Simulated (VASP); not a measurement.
# Cs2AgBiBr6: formation energy of a vacancy on the Ag site, part 2 of 3

Wanted: what a vacancy on the Ag site costs in Cs2AgBiBr6 and how the lattice relaxes round it. The start is a cell from a database of measured crystal structures.

VASP 6.6.1, plane waves and PAW; the level of theory is named at each step.

So far. Step 6 (Reference Ag): The run ended after 3 ionic steps, 0.008 eV below its first step, once forces and stress met EDIFFG = -0.02. Step 6 (Reference Ag): Energy at zero smearing: -2.72639 eV.

### Step 7. Relaxing the defect, spin collinear, charge 0

This step: PBE, spin-polarised, with small moments to start from; plane waves and PAW (Bi, Cs_sv, Ag, Br) (VASP 6.6.1).

System of this step: Cs8Ag3Bi4Br24. The cell holds 39 atoms: 4 Bi, 8 Cs, 3 Ag and 24 Br. Cell: a = 11.461 Å, b = 11.461 Å, c = 11.461 Å, α = 90.0°, β = 90.0°, γ = 90.0°. It derives from Cs2AgBiBr6. Nearest the centre at fractional (0.500, 0.500, 0.500): Br32 at 2.82 Å, Br28 at 2.84 Å, Br20 at 2.87 Å, Br36 at 2.87 Å, Br16 at 2.91 Å, Br24 at 2.91 Å, Cs5 at 4.96 Å, Cs6 at 4.96 Å.

Atoms within 3.3 Å of the defect's centre start slightly displaced, with symmetry off, so that a distortion can develop. The atoms relax at the host's fixed cell.

INCAR

```
SYSTEM = Cs8Ag3Bi4Br24
PREC = Normal
ENCUT = 300
EDIFF = 1E-05
NELM = 120
ISMEAR = 0
SIGMA = 0.05
LREAL = Auto
ALGO = Fast
GGA = PE
ISPIN = 2
MAGMOM = 0 0 0 0 0 0 0 0 0 0 0 0 0 0 0 0 0 0 0 0.6 0 0 0 0 0 0 0 0.6 0 0 0 0.6 0 0 0 0.6 0 0 0
LMAXMIX = 4
LORBIT = 11
LWAVE = True
LCHARG = .TRUE.
NCORE = 4
IBRION = 2
NSW = 50
ISIF = 2
EDIFFG = -0.03
POTIM = 0.4
MAXMIX = 40
ISYM = 0
```

POSCAR

```
Cs8Ag3Bi4Br24
1.0
   11.4613996634      0.0000000000      0.0000000000
    0.0000000000     11.4613996634      0.0000000000
    0.0000000000      0.0000000000     11.4613996634
Bi Cs Ag Br
4 8 3 24
Direct
    0.0000000000      0.0000000000      0.0000000000
    0.5000000000      0.5000000000      0.0000000000
    0.5000000000      0.0000000000      0.5000000000
    0.0000000000      0.5000000000      0.5000000000
    0.7500000000      0.7500000000      0.7500000000
    0.2500000000      0.2500000000      0.7500000000
    0.2500000000      0.7500000000      0.2500000000
    0.7500000000      0.2500000000      0.2500000000
    0.2500000000      0.2500000000      0.2500000000
    0.7500000000      0.7500000000      0.2500000000
    0.7500000000      0.2500000000      0.7500000000
    0.2500000000      0.7500000000      0.7500000000
    0.0000000000      0.0000000000      0.5000000000
    0.0000000000      0.5000000000      0.0000000000
    0.5000000000      0.0000000000      0.0000000000
    0.4991783100      0.5038163400      0.7534820300
    0.0000000000      0.0000000000      0.7483510900
    0.0000000000      0.5000000000      0.2483510900
    0.5000000000      0.0000000000      0.2483510900
    0.5018218800      0.4969005900      0.2499169200
    0.0000000000      0.0000000000      0.2516489100
    0.0000000000      0.5000000000      0.7516489100
    0.5000000000      0.0000000000      0.7516489100
    0.2458812600      0.5001361800      0.5017895400
    0.7516489100      0.0000000000      0.5000000000
    0.7516489100      0.5000000000      0.0000000000
    0.2516489100      0.0000000000      0.0000000000
    0.4983426300      0.7473628200      0.4971439500
    0.0000000000      0.2483510900      0.5000000000
    0.0000000000      0.7483510900      0.0000000000
    0.5000000000      0.2483510900      0.0000000000
    0.7464259800      0.5006538100      0.5026998100
    0.2483510900      0.0000000000      0.5000000000
    0.2483510900      0.5000000000      0.0000000000
    0.7483510900      0.0000000000      0.0000000000
    0.4966485900      0.2497824700      0.5016255000
    0.0000000000      0.7516489100      0.5000000000
    0.0000000000      0.2516489100      0.0000000000
    0.5000000000      0.7516489100      0.0000000000
```

KPOINTS

```
Automatic mesh
0
Gamma
1 1 1
0 0 0
```

Potentials, in the order of the species: Bi, Cs_sv, Ag and Br (PBE family, release 64).

Launch:

```bash
$ mpirun -np 4 vasp_gam
```

Wall time 4.1 min (4 MPI ranks of Intel Xeon 6975P-C (Granite Rapids), shared host); peak memory 0.96 GiB.

The steps of the relaxation:

| step | energy less that of the first step (eV) | largest force (eV/Å) |
| --- | --- | --- |
| 1 | 0.0000 | 0.4267 |
| 2 | -0.0791 | 0.3230 |
| 3 | -0.1537 | 0.1459 |
| 4 | -0.1557 | 0.1423 |
| 5 | -0.1664 | 0.1247 |
| 6 | -0.1842 | 0.1088 |
| 7 | -0.1988 | 0.2658 |
| 8 | -0.2087 | 0.2486 |
| 9 | -0.2313 | 0.1870 |
| 10 | -0.2454 | 0.2245 |
| 11 | -0.2579 | 0.0978 |
| 12 | -0.2590 | 0.0840 |
| 13 | -0.2591 | 0.0821 |
| 14 | -0.2606 | 0.0359 |
| 15 | -0.2609 | 0.0296 |

The atoms that moved most (Å):

```
atom      dx      dy      dz  length
 Cs9   0.120   0.123   0.127   0.213
 Cs7   0.119  -0.124   0.126   0.213
 Cs8  -0.126   0.119   0.123   0.213
Cs10  -0.125  -0.121   0.123   0.213
Cs11  -0.127   0.121  -0.120   0.213
 Cs6   0.119   0.126  -0.123   0.213
Cs12   0.119  -0.126  -0.122   0.212
 Cs5  -0.126  -0.121  -0.119   0.211
```

The relaxed structure:

```xyz
39
Lattice="11.4614 0.0000 0.0000 0.0000 11.4614 0.0000 0.0000 0.0000 11.4614" Properties=species:S:1:pos:R:3 pbc="T T T"
Bi   -0.0023   -0.0002    0.0025
Bi    5.7261    5.7306   -0.0014
Bi    5.7212    0.0024    5.7322
Bi    0.0000    5.7293    5.7372
Cs    8.4702    8.4753    8.4773
Cs    2.9848    2.9910    8.4732
Cs    2.9840    8.4717    2.9913
Cs    8.4701    2.9844    2.9887
Cs    2.9853    2.9881    2.9923
Cs    8.4714    8.4753    2.9882
Cs    8.4687    2.9864    8.4765
Cs    2.9841    8.4704    8.4739
Ag   -0.0147   -0.0034    5.7344
Ag   -0.0082    5.7314    0.0104
Ag    5.7259   -0.0032    0.0030
Br    5.7279    5.7367    8.6193
Br    0.0001    0.0000    8.6299
Br   -0.0105    5.7303    2.8796
Br    5.7319    0.0123    2.8735
Br    5.7269    5.7273    2.8367
Br    0.0003    0.0004    2.8343
Br   -0.0028    5.7300    8.5953
Br    5.7323   -0.0163    8.5902
Br    2.8386    5.7305    5.7302
Br    8.5798    0.0018    5.7314
Br    8.5858    5.7298   -0.0027
Br    2.8315    0.0001    0.0002
Br    5.7269    8.6305    5.7285
Br   -0.0081    2.8723    5.7300
Br    0.0004    8.6280    0.0001
Br    5.7303    2.8739   -0.0147
Br    8.6268    5.7266    5.7329
Br    2.8634   -0.0058    5.7318
Br    2.8705    5.7301    0.0100
Br    8.6269   -0.0002    0.0002
Br    5.7263    2.8381    5.7354
Br   -0.0075    8.5875    5.7296
Br    0.0004    2.8321    0.0001
Br    5.7299    8.5879    0.0237
```

Numbers from this step:

- electronic cycles: 125
- electrons: 293
- free energy (TOTEN): -113.7096 eV
- energy at zero smearing: -113.6920 eV
- Fermi energy: 0.4599 eV
- moment of the cell, from the last line of the log: 0.8505 μB

Spin moment in the PAW sphere by element, in μB:

```
element  atoms    mean  spread (r.m.s.)   least  largest
     Bi      4  0.0138           0.0082  0.0090   0.0280
     Cs      8  0.0000           0.0000  0.0000   0.0000
     Ag      3  0.0673           0.0005  0.0670   0.0680
     Br     24  0.0195           0.0115  0.0060   0.0380
```

The atoms nearest the centre:

```
atom  distance (Å)  spin moment in the PAW sphere (μB)
Br16          2.89                              0.0060
Br24          2.89                              0.0060
Br36          2.89                              0.0060
Br20          2.89                              0.0060
Br32          2.90                              0.0060
Br28          2.90                              0.0060
 Cs9          4.75                              0.0000
 Cs7          4.75                              0.0000
 Cs8          4.75                              0.0000
Cs10          4.75                              0.0000
 Cs6          4.75                              0.0000
Cs11          4.75                              0.0000
Cs12          4.75                              0.0000
 Cs5          4.75                              0.0000
```

Spin density in the ac plane at fractional y = 0.500, through the centre, with atoms of Bi and Ag and Br within 0.45 Å of it.

Ten even steps from '0' (-0.003 e/Å³) to '9' (0.058 e/Å³), each cell a mean:
```
74200110011000011000011001100136
31000000000000000000000000000002
00000000000000000000000000000000
10000000000000000000000000000001
21000000000000000000000000000011
00000000000000000000000000000000
01000000000000000000000000000001
11000000000000001000000000000011
00000000000000000000000000000000
00000000000000000000000000000000
00000000000000000000000000000000
10000010001000000000001000000001
10000000000000000000000000000001
00000000000000000000000000000000
00000000000000000000000000000000
10000000000000000000000000000001
11000000000000001000000000000011
00000000000000000000000000000000
11000000000000000000000000000001
11000000000000000000000000000011
00000000000000000000000000000000
10000000000000000000000000000000
52100010011000000000001001100014
96300120011000011100011001100148
```
Columns run along a (11.5 Å), rows up along c (11.5 Å). Atoms in or near the plane, at fractional coordinates: Bi at (0.50, 0.00), Bi at (0.00, 0.50), Ag at (0.00, 0.00), Br at (0.50, 0.75), Br at (0.00, 0.25), Br at (0.50, 0.25), Br at (0.00, 0.75), Br at (0.25, 0.50), Br at (0.75, 0.00), Br at (0.75, 0.50), Br at (0.25, 0.00).

Valence density in the ac plane at fractional y = 0.500, through the centre, with atoms of Bi and Ag and Br within 0.45 Å of it. It is the smooth field of the valence electrons, not physical close to the nuclei.

Values in e/Å³, 13 rows by 16 columns, each cell a mean:
```
2.8 0.5 0.3 0.8 0.8 0.5 0.2 0.3 0.2 0.2 0.3 0.8 0.8 0.4 0.3 2.1
0.3 0.1 0.1 0.1 0.2 0.1 0.1 0.3 0.3 0.1 0.1 0.2 0.2 0.1 0.1 0.2
0.8 0.4 0.1 0.0 0.0 0.0 0.3 0.9 0.8 0.5 0.1 0.0 0.0 0.0 0.3 0.8
0.7 0.6 0.1 0.0 0.0 0.0 0.3 0.9 0.7 0.6 0.1 0.0 0.0 0.0 0.3 0.9
0.4 0.2 0.1 0.1 0.1 0.0 0.1 0.3 0.3 0.1 0.0 0.1 0.1 0.1 0.1 0.4
0.3 0.2 0.2 0.7 0.8 0.3 0.0 0.0 0.0 0.0 0.2 0.7 0.8 0.4 0.2 0.3
0.2 0.3 0.5 0.8 0.6 0.6 0.0 0.0 0.0 0.0 0.3 0.9 0.5 0.7 0.3 0.2
0.3 0.2 0.2 0.5 0.6 0.2 0.0 0.0 0.0 0.0 0.1 0.5 0.6 0.2 0.1 0.3
0.6 0.2 0.0 0.0 0.0 0.0 0.1 0.4 0.5 0.2 0.0 0.0 0.0 0.0 0.1 0.5
0.6 0.6 0.1 0.0 0.0 0.0 0.4 0.9 0.6 0.6 0.1 0.0 0.0 0.0 0.4 0.8
0.8 0.3 0.0 0.0 0.0 0.0 0.2 0.8 0.8 0.4 0.1 0.0 0.0 0.0 0.2 0.7
0.4 0.1 0.1 0.3 0.4 0.1 0.1 0.3 0.3 0.1 0.1 0.3 0.3 0.1 0.1 0.3
4.1 0.6 0.3 0.9 0.7 0.6 0.3 0.2 0.2 0.3 0.4 0.8 0.7 0.5 0.3 3.0
```
Columns run along a (11.5 Å), rows up along c (11.5 Å). Atoms in or near the plane, at fractional coordinates: Bi at (0.50, 0.00), Bi at (0.00, 0.50), Ag at (0.00, 0.00), Br at (0.50, 0.75), Br at (0.00, 0.25), Br at (0.50, 0.25), Br at (0.00, 0.75), Br at (0.25, 0.50), Br at (0.75, 0.00), Br at (0.75, 0.50), Br at (0.25, 0.00).

The run ended after 15 ionic steps, 0.261 eV below its first step, once the forces on the free atoms met EDIFFG = -0.03.

The 6 first neighbours (Br) lie 2.85 Å from the site in the perfect crystal and 2.89 Å on average after the relaxation (+1.7 %).

### Step 8. The defect cell, charge 1

This step: PBE; plane waves and PAW (Bi, Cs_sv, Ag, Br) (VASP 6.6.1).

This cell carries charge +1, set by NELECT and balanced by a uniform background.

INCAR

```
SYSTEM = Cs8Ag3Bi4Br24
PREC = Normal
ENCUT = 300
EDIFF = 1E-05
NELM = 120
ISMEAR = 0
SIGMA = 0.05
LREAL = Auto
ALGO = Fast
GGA = PE
NELECT = 292
LORBIT = 11
LWAVE = True
LCHARG = .FALSE.
NCORE = 4
IBRION = 2
NSW = 50
ISIF = 2
EDIFFG = -0.03
POTIM = 0.4
MAXMIX = 40
ISYM = 0
```

POSCAR, as its differences from that of step 7:

```diff
@@ -23,3 +23,3 @@
     0.5000000000      0.0000000000      0.0000000000
-    0.4991783100      0.5038163400      0.7534820300
+    0.5002499300      0.5000931500      0.7470258800
     0.0000000000      0.0000000000      0.7483510900
@@ -27,3 +27,3 @@
     0.5000000000      0.0000000000      0.2483510900
-    0.5018218800      0.4969005900      0.2499169200
+    0.4999474800      0.4967314200      0.2508272800
     0.0000000000      0.0000000000      0.2516489100
@@ -31,3 +31,3 @@
     0.5000000000      0.0000000000      0.7516489100
-    0.2458812600      0.5001361800      0.5017895400
+    0.2523147700      0.5032054900      0.4992212300
     0.7516489100      0.0000000000      0.5000000000
@@ -35,3 +35,3 @@
     0.2516489100      0.0000000000      0.0000000000
-    0.4983426300      0.7473628200      0.4971439500
+    0.5005068300      0.7440823700      0.4968716800
     0.0000000000      0.2483510900      0.5000000000
@@ -39,3 +39,3 @@
     0.5000000000      0.2483510900      0.0000000000
-    0.7464259800      0.5006538100      0.5026998100
+    0.7476735600      0.5027633900      0.4941084300
     0.2483510900      0.0000000000      0.5000000000
@@ -43,3 +43,3 @@
     0.7483510900      0.0000000000      0.0000000000
-    0.4966485900      0.2497824700      0.5016255000
+    0.5010023100      0.2493567300      0.4960363000
     0.0000000000      0.7516489100      0.5000000000
```

KPOINTS is that of step 7.

Launch:

```bash
$ mpirun -np 4 vasp_gam
```

Elapsed: 2 min, on 4 MPI ranks; peak memory 0.81 GiB; 8.1 min of CPU time.

Relaxation path:

```csv
step,energy less that of the first step (eV),largest force (eV/Å)
1,0.0000,0.6584
2,-0.1194,0.5208
3,-0.2535,0.1896
4,-0.2608,0.1263
5,-0.2719,0.1134
6,-0.2905,0.1222
7,-0.2917,0.1650
8,-0.3037,0.1345
9,-0.3302,0.0639
10,-0.3427,0.1506
11,-0.3452,0.1066
12,-0.3519,0.0851
13,-0.3522,0.0543
14,-0.3522,0.0588
15,-0.3530,0.0308
16,-0.3530,0.0245
```

The atoms that moved most (Å):

| atom | dx | dy | dz | length |
| --- | --- | --- | --- | --- |
| Cs6 | 0.112 | 0.113 | -0.117 | 0.197 |
| Cs11 | -0.112 | 0.110 | -0.118 | 0.197 |
| Cs5 | -0.110 | -0.112 | -0.116 | 0.195 |
| Cs12 | 0.110 | -0.111 | -0.114 | 0.193 |
| Cs9 | 0.113 | 0.111 | 0.108 | 0.192 |
| Cs7 | 0.111 | -0.112 | 0.107 | 0.191 |
| Cs8 | -0.111 | 0.110 | 0.106 | 0.189 |
| Cs10 | -0.109 | -0.112 | 0.105 | 0.188 |

Final coordinates:

```
Bi Cs Ag Br
1.0
    11.46140    0.00000    0.00000
     0.00000   11.46140    0.00000
     0.00000    0.00000   11.46140
Bi Cs Ag Br
4 8 3 24
Direct
  0.00007 0.00000 0.99954
  0.50000 0.49947 0.99936
  0.50007 0.00023 0.49943
  0.00017 0.50003 0.49943
  0.74038 0.74023 0.73986
  0.25974 0.25983 0.73977
  0.25966 0.74021 0.25935
  0.74032 0.25961 0.25924
  0.25990 0.25967 0.25942
  0.74052 0.74019 0.25912
  0.74019 0.25959 0.73967
  0.25956 0.74029 0.74003
  0.00008 0.00007 0.49916
  0.99999 0.50005 0.99909
  0.50008 0.99905 0.99920
  0.50025 0.49963 0.75359
  0.00000 0.00010 0.75291
  0.00114 0.49976 0.24992
  0.49993 0.99950 0.25003
  0.49984 0.49943 0.24564
  0.00003 0.00004 0.24679
  0.99910 0.49984 0.74865
  0.49996 0.99962 0.74871
  0.24614 0.50003 0.49979
  0.74944 0.99974 0.50016
  0.74937 0.50005 0.99974
  0.24691 0.00005 0.99981
  0.49998 0.75447 0.49976
  0.00019 0.25084 0.50020
  0.00000 0.75303 0.99984
  0.49998 0.25015 0.99877
  0.75411 0.49996 0.49921
  0.25074 0.99978 0.50018
  0.25071 0.50001 0.99909
  0.75313 0.00004 0.99985
  0.50002 0.24655 0.49975
  0.99998 0.74952 0.50007
  0.00002 0.24682 0.99988
  0.50000 0.74876 0.00009
```

Numbers from this step:

```
electronic cycles       : 126
electrons               : 292
free energy (TOTEN)     : -114.0839 eV
energy at zero smearing : -114.0468 eV
Fermi energy            : 0.3085 eV
```

The run ended after 16 ionic steps, 0.353 eV below its first step, once the forces on the free atoms met EDIFFG = -0.03.

The 6 first neighbours (Br) lie 2.85 Å from the site in the perfect crystal and 2.91 Å on average after the relaxation (+2.3 %).

Levels at the Fermi energy are partly filled: the carrier is shared among close levels or spread over a band.

### Step 9. The defect cell, spin collinear, charge 2

This step: PBE, spin-polarised, with small moments to start from; plane waves and PAW (Bi, Cs_sv, Ag, Br) (VASP 6.6.1).

This cell carries charge +2, set by NELECT and balanced by a uniform background.

INCAR, as its differences from that of step 8:

```diff
@@ -10,3 +10,6 @@
 GGA = PE
-NELECT = 292
+NELECT = 291
+ISPIN = 2
+MAGMOM = 0 0 0 0 0 0 0 0 0 0 0 0 0 0 0 0 0 0 0 0.6 0 0 0 0.6 0 0 0 0 0 0 0 0.6 0 0 0 0.6 0 0 0
+LMAXMIX = 4
 LORBIT = 11
```

POSCAR, as its differences from that of step 8:

```diff
@@ -23,3 +23,3 @@
     0.5000000000      0.0000000000      0.0000000000
-    0.5002499300      0.5000931500      0.7470258800
+    0.5025370500      0.4993848800      0.7518175400
     0.0000000000      0.0000000000      0.7483510900
@@ -27,3 +27,3 @@
     0.5000000000      0.0000000000      0.2483510900
-    0.4999474800      0.4967314200      0.2508272800
+    0.5007170100      0.4992661000      0.2496307000
     0.0000000000      0.0000000000      0.2516489100
@@ -31,3 +31,3 @@
     0.5000000000      0.0000000000      0.7516489100
-    0.2523147700      0.5032054900      0.4992212300
+    0.2518420600      0.5039527100      0.4999765600
     0.7516489100      0.0000000000      0.5000000000
@@ -35,3 +35,3 @@
     0.2516489100      0.0000000000      0.0000000000
-    0.5005068300      0.7440823700      0.4968716800
+    0.4981946700      0.7506849800      0.4997261400
     0.0000000000      0.2483510900      0.5000000000
@@ -39,3 +39,3 @@
     0.5000000000      0.2483510900      0.0000000000
-    0.7476735600      0.5027633900      0.4941084300
+    0.7461618600      0.4994183000      0.5001240800
     0.2483510900      0.0000000000      0.5000000000
@@ -43,3 +43,3 @@
     0.7483510900      0.0000000000      0.0000000000
-    0.5010023100      0.2493567300      0.4960363000
+    0.5064320300      0.2524830500      0.4988055500
     0.0000000000      0.7516489100      0.5000000000
```

KPOINTS is that of step 8.

Launch:

```bash
$ mpirun -np 4 vasp_gam
```

The job ended after 3.3 min (4 MPI ranks; peak memory 0.96 GiB).

Relaxation path:

| step | energy less that of the first step (eV) | largest force (eV/Å) |
| --- | --- | --- |
| 1 | 0.0000 | 0.6624 |
| 2 | -0.1164 | 0.5338 |
| 3 | -0.2590 | 0.1842 |
| 4 | -0.2663 | 0.1169 |
| 5 | -0.2756 | 0.1078 |
| 6 | -0.2925 | 0.1028 |
| 7 | -0.2946 | 0.1637 |
| 8 | -0.3050 | 0.1311 |
| 9 | -0.3246 | 0.1056 |
| 10 | -0.3175 | 0.3277 |
| 11 | -0.3295 | 0.2059 |
| 12 | -0.3348 | 0.1053 |
| 13 | -0.3356 | 0.0493 |
| 14 | -0.3356 | 0.0528 |
| 15 | -0.3365 | 0.0252 |

The atoms that moved most (Å):

| atom | dx | dy | dz | length |
| --- | --- | --- | --- | --- |
| Cs6 | 0.099 | 0.100 | -0.096 | 0.171 |
| Cs9 | 0.099 | 0.099 | 0.095 | 0.169 |
| Cs10 | -0.097 | -0.095 | 0.097 | 0.167 |
| Cs12 | 0.097 | -0.093 | -0.096 | 0.165 |
| Cs5 | -0.096 | -0.095 | -0.095 | 0.165 |
| Cs7 | 0.096 | -0.093 | 0.096 | 0.165 |
| Cs11 | -0.092 | 0.095 | -0.095 | 0.163 |
| Cs8 | -0.092 | 0.095 | 0.094 | 0.163 |

Final coordinates:

```cif
data_structure
_symmetry_space_group_name_H-M 'P 1'
_symmetry_Int_Tables_number 1
_cell_length_a 11.4614
_cell_length_b 11.4614
_cell_length_c 11.4614
_cell_angle_alpha 90.000
_cell_angle_beta 90.000
_cell_angle_gamma 90.000
_cell_volume 1505.61
loop_
_atom_site_label
_atom_site_type_symbol
_atom_site_fract_x
_atom_site_fract_y
_atom_site_fract_z
_atom_site_occupancy
Bi1 Bi 0.00015 0.00008 0.00000 1
Bi2 Bi 0.50020 0.50006 0.99975 1
Bi3 Bi 0.50034 0.99994 0.49997 1
Bi4 Bi 0.00016 0.50025 0.50009 1
Cs5 Cs 0.74161 0.74171 0.74172 1
Cs6 Cs 0.25866 0.25872 0.74160 1
Cs7 Cs 0.25839 0.74185 0.25841 1
Cs8 Cs 0.74199 0.25831 0.25824 1
Cs9 Cs 0.25864 0.25864 0.25833 1
Cs10 Cs 0.74156 0.74168 0.25843 1
Cs11 Cs 0.74200 0.25829 0.74170 1
Cs12 Cs 0.25847 0.74186 0.74162 1
Ag13 Ag 0.00026 0.00066 0.49995 1
Ag14 Ag 0.00020 0.50018 0.00017 1
Ag15 Ag 0.50047 0.00018 0.99994 1
Br16 Br 0.50005 0.50012 0.75551 1
Br17 Br 0.00009 0.00001 0.75285 1
Br18 Br 0.00003 0.49992 0.25079 1
Br19 Br 0.49984 0.00014 0.25075 1
Br20 Br 0.49991 0.50020 0.24415 1
Br21 Br 0.00000 0.99998 0.24721 1
Br22 Br 0.99999 0.49993 0.74929 1
Br23 Br 0.49989 0.00031 0.74916 1
Br24 Br 0.24466 0.50035 0.50009 1
Br25 Br 0.74951 0.99892 0.50003 1
Br26 Br 0.74938 0.50006 0.00020 1
Br27 Br 0.24721 0.00000 0.99999 1
Br28 Br 0.50022 0.75557 0.50010 1
Br29 Br 0.00041 0.25116 0.50001 1
Br30 Br 0.00000 0.75286 0.99999 1
Br31 Br 0.49988 0.25083 0.00011 1
Br32 Br 0.75600 0.50034 0.50002 1
Br33 Br 0.25134 0.00187 0.50004 1
Br34 Br 0.25115 0.50001 0.99971 1
Br35 Br 0.75279 0.00001 0.00001 1
Br36 Br 0.50086 0.24420 0.50009 1
Br37 Br 0.99961 0.74953 0.50001 1
Br38 Br 0.00000 0.24726 0.00000 1
Br39 Br 0.49995 0.74920 0.00009 1
```

The run ended after 15 ionic steps, 0.337 eV below its first step, once the forces on the free atoms met EDIFFG = -0.03.

The 6 first neighbours (Br) lie 2.85 Å from the site in the perfect crystal and 2.93 Å on average after the relaxation (+3.0 %).

### Step 10. Side by side

Times are for 4 MPI ranks of Intel Xeon 6975P-C (Granite Rapids), shared host. The series side by side:

| no. | charge | electrons | time | memory (GiB) |
| --- | --- | --- | --- | --- |
| 1 | 0 | 293 | 4.1 min | 0.96 |
| 2 | 1 | 292 | 2 min | 0.81 |
| 3 | 2 | 291 | 3.3 min | 0.96 |

(Continued in part 3 of 3.)

[Lines on the potential files, build, host, timing and source positions are cut from VASP's logs without a mark.]

[Logs are printed without paths, hosts, clocks, repeated set-up lines and the standing remarks that a program may print on its own settings, such as how far it seeks lower states.]

[Hosts, paths, dates, database ids (printed as entryN), source tags and the programs' standing remarks are cut or masked in the printed files.]

[In band tables of VASP the shares of atoms and orbitals are scaled to a sum of 1 inside the atoms' spheres.]

[Runs that stopped without an error message from VASP are left out.]
